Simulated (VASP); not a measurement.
Crystal: Ti2BN.

```xyz
8
Lattice="1.6490 -8.6139 0.1800 1.4441 8.5765 -0.1536 0.0254 -0.0584 3.0435" Properties=species:S:1:pos:R:3 pbc="T T T"
Ti    1.5758   -3.4027    0.9085
Ti    1.4852    7.3047    2.0869
Ti    1.4780    3.2644    2.1673
Ti    1.6747   -7.3164    0.9607
B     1.5125   -0.5219    0.7645
B     1.6033    0.4032    2.3037
N     1.5042    5.3273    2.1768
N     1.5254   -5.3731    0.9328
```

The cell was built by a generator and needn't be a form met in nature.

```yaml
Program: VASP 6.6.1
Task: relaxation of cell and atoms
Functional: PBE
Potentials_or_basis: VASP PAW PBE potentials, release 64 (Ti_sv, B, N)
Cutoff: 520 eV
k_mesh: 7 × 7 × 7
Occupations: gaussian, width 0.15 eV
Spin: no spin polarisation
```

At the start: pressure 4.8 GPa; volume 10.11 Å³/atom.

Task: Where does the relaxation end?

Result: Over 15 steps the energy falls by 52.2 meV/atom and the volume is 10.19 Å³/atom (+0.9 %); space group Cmcm (No. 63, to 0.05 Å).

The path:
| step | energy change (eV) | largest force (eV/Å) | pressure (GPa) | volume (Å³) |
| --- | --- | --- | --- | --- |
| 1 | 0.0000 | 1.7410 | 4.85 | 80.87 |
| 2 | 0.0955 | 0.4905 | -7.78 | 84.45 |
| 3 | -0.3112 | 0.4662 | -5.78 | 83.75 |
| 4 | -0.3755 | 0.6303 | 3.45 | 80.54 |
| 5 | -0.3918 | 0.4677 | 0.53 | 81.51 |
| 6 | -0.4114 | 0.1431 | 0.24 | 81.56 |
| 7 | -0.4117 | 0.1514 | 0.23 | 81.56 |
| 8 | -0.4148 | 0.0825 | -0.36 | 81.73 |
| 9 | -0.4151 | 0.0778 | -0.62 | 81.81 |
| 10 | -0.4164 | 0.0751 | 0.36 | 81.45 |
| 11 | -0.4165 | 0.0701 | 0.30 | 81.50 |
| 12 | -0.4173 | 0.0457 | 0.07 | 81.54 |
| 13 | -0.4173 | 0.0600 | -0.07 | 81.57 |
| 14 | -0.4174 | 0.0440 | -0.01 | 81.55 |
| 15 | -0.4178 | 0.0183 | 0.01 | 81.56 |

Final structure:
```xyz
8
Lattice="1.5696 -8.6110 -0.0032 1.5727 8.6108 0.0037 0.0001 0.0000 3.0143" Properties=species:S:1:pos:R:3 pbc="T T T"
Ti    1.5533   -3.3071    0.7576
Ti    1.5592    7.3764    2.2671
Ti    1.5571    3.3236    2.2653
Ti    1.5571   -7.3593    0.7517
B     1.5586   -0.4595    0.7555
B     1.5586    0.4760    2.2620
N     1.5543    5.3645    2.2670
N     1.5555   -5.3475    0.7559
```

Cost: the PBE cell relaxation behind this (8 atoms in its input) took 32 min of wall time on 4 MPI ranks of Intel Xeon 6975P-C (Granite Rapids). Launch command: `mpirun -np 4 vasp_std > vasp.out`. The host was shared with other jobs, which can slow a run.

A closer look at the VASP input:

There is a warning in the output of the VASP run above:

```
You have a (more or less) 'small supercell' and for smaller cells
it is recommended to use the reciprocal-space projection scheme!
The real-space optimization is not efficient for small cells and it
is also less accurate ...
Therefore, set LREAL=.FALSE. in the INCAR file.
```

LREAL = Auto evaluates the projectors on a real-space grid. That approximation is meant to save time in large cells, and LREAL = .FALSE. avoids its error.

The run was repeated with this line in the INCAR, and nothing else changed:

```
LREAL = .FALSE.
```

The warning no longer appears.

|  | first run | second run |
| --- | --- | --- |
| relaxed volume per atom (Å³) | 10.19 | 10.20 |
| relaxed length of the third cell vector (Å) | 3.014 | 3.015 |

Here the values hardly move, which could only be known by checking.

Both runs used VASP 6.6.1, the later one in a build with local bug fixes. The second took 169 min on one core of an Intel Xeon Platinum 8375C, on a shared host.
